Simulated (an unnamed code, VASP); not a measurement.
## InSb5 in VASP and in the unnamed code

The input INCAR:

```
SYSTEM = InSb5
ALGO = Normal ; EDIFF = 1E-6
EDIFFG = -0.04 ; ENCUT = 600
GGA = PE ; IBRION = 2
ISIF = 3 ; ISMEAR = 0
LASPH = .TRUE. ; LCHARG = .FALSE.
LREAL = .FALSE. ; LWAVE = .FALSE.
NELM = 80 ; NSW = 90
PREC = Accurate ; SIGMA = 0.1
```

File KPOINTS:

```
k-points
0
G
  6 6 1
  0 0 0
```

File POSCAR:

```
InSb5
1.0
    3.5324964100      0.0000000000      0.0000000000
    0.0000000000      3.5324964100      0.0000000000
    0.0000000000      0.0000000000     14.9635410400
In Sb
1 5
Direct
    0.5000000000      0.5000000000      0.0000000000
    0.5000000000      0.5000000000      0.3344822800
    0.5000000000      0.5000000000      0.6655177200
    0.0000000000      0.0000000000      0.1759868000
    0.0000000000      0.0000000000      0.8240132000
    0.0000000000      0.0000000000      0.5000000000
```

Input for the unnamed code:

```yaml
crystal:
  lattice:
    - [3.53249641, 0.0, 0.0]
    - [0.0, 3.53249641, 0.0]
    - [0.0, 0.0, 14.96354104]
  atoms:
    - { symbol: In, position: [0.5, 0.5, 0.0] }
    - { symbol: Sb, position: [0.5, 0.5, 0.33448228] }
    - { symbol: Sb, position: [0.5, 0.5, 0.66551772] }
    - { symbol: Sb, position: [0.0, 0.0, 0.1759868] }
    - { symbol: Sb, position: [0.0, 0.0, 0.8240132] }
    - { symbol: Sb, position: [0.0, 0.0, 0.5] }
basis:
  ecutwfc: 420
kpoints:
  mp_grid: { grid: [6, 6, 1] }
hamiltonian:
  xc: pbe
scf:
  occupations: { method: gaussian, width: 0.1 }
  lower_state_search: "off"
output:
  forces: true
  stress: true
  eigenvalues: true
relax:
  adjacent_minimum: "off"
  f_tol: 0.04
  max_steps: 70
  cell: { stress_tol: 0.4 }
```

Change from the starting cell: species swapped into the Hf5Pb type (P4/mmm, No. 123).

Alike in both runs: task relaxation of cell and atoms; functional PBE; k mesh 6 × 6 × 1; occupations gaussian, width 0.1 eV; no spin polarisation.

|  | VASP | unnamed code |
| --- | --- | --- |
| version | VASP 6.6.1 | unnamed code |
| potentials or method | VASP PAW PBE potentials, release 64 (In_d, Sb), cutoff 600 eV | scalar-relativistic, plane waves, PAW |
| valence electrons in the cell | 38 | 88 |

```tsv
	VASP	unnamed code	unnamed code less VASP
gap on the k mesh at the Fermi level, each at its own relaxed structure (eV)	none	none	-
relaxed volume (Å³/atom)	27.07	27.07	+0.007
relaxed length of the cell vector where the two differ most in proportion (Å)	14.209	14.181	-0.0275
```

A gap of «none» marks a metal or a gap that the smearing closes. VASP's potentials hold 38 valence electrons a cell and the unnamed code's 88, so a difference there can come from the potentials and not from the codes.

The k mesh is coarse, so the values compare programs but aren't converged. Neither program's run includes spin-orbit coupling. Noted on VASP's run: too few bands were computed for a metal, which may touch its energy and stress.

Time and hardware:

|  | VASP | unnamed code |
| --- | --- | --- |
| wall time | not given | 32 s |
| run on | 1 core | 1 thread |
| processor | Intel Xeon Platinum 8259CL (Skylake/Cascade Lake) | Arm Neoverse V1 |
| launch command | `mpirun -np 1 vasp_std > vasp.out` | `dft run input.yaml --threads 1 --pin off --max-ram 2560MiB --backend cpu --events-out ev --progress --plain --runs-dir out` |

Each run was timed once on a host shared with other jobs, which can slow it. The unnamed code's time covers its whole relaxation, of 5 steps. The unnamed code was a development build. These times show the scale of the cost.

A closer look at the VASP input:

There is a warning in the output of the VASP run above:

```
Your highest band is occupied at some k-points! Unless you are
performing a calculation for an insulator or semiconductor, without
unoccupied bands, you have included TOO FEW BANDS!! Please increase
the parameter NBANDS in file INCAR to ensure that the highest band
is unoccupied at all k-points. It is always recommended to include
a few unoccupied bands to accelerate the convergence of
molecular-dynamics runs (even for insulators or semiconductors),
since the presence of unoccupied bands improves wavefunction
prediction and helps to suppress 'band-crossings'.
```

With 23 bands the highest one wasn't always empty. A run without an empty band can't tell whether further states should be occupied, and if they should, its results are off.

The run was repeated with this line in the INCAR, all else as before:

```
NBANDS = 33
```

The warning no longer appears.

|  | first run | second run |
| --- | --- | --- |
| energy per atom, σ → 0 (eV) | -3.6632 | -3.6774 |
| relaxed volume per atom (Å³) | 27.07 | 27.08 |
| relaxed length of the third cell vector (Å) | 14.209 | 14.220 |

With the change the energy per atom falls by 0.0142 eV. As far as this setting goes, the second run's values are the better ones. But the second run ends far from its input cell, whose plane waves it kept, so it should be relaxed again from there. The other settings and the input cell are as before, and weren't tested.

Both runs used VASP 6.6.1, the later one in a build with local bug fixes that don't change this comparison.
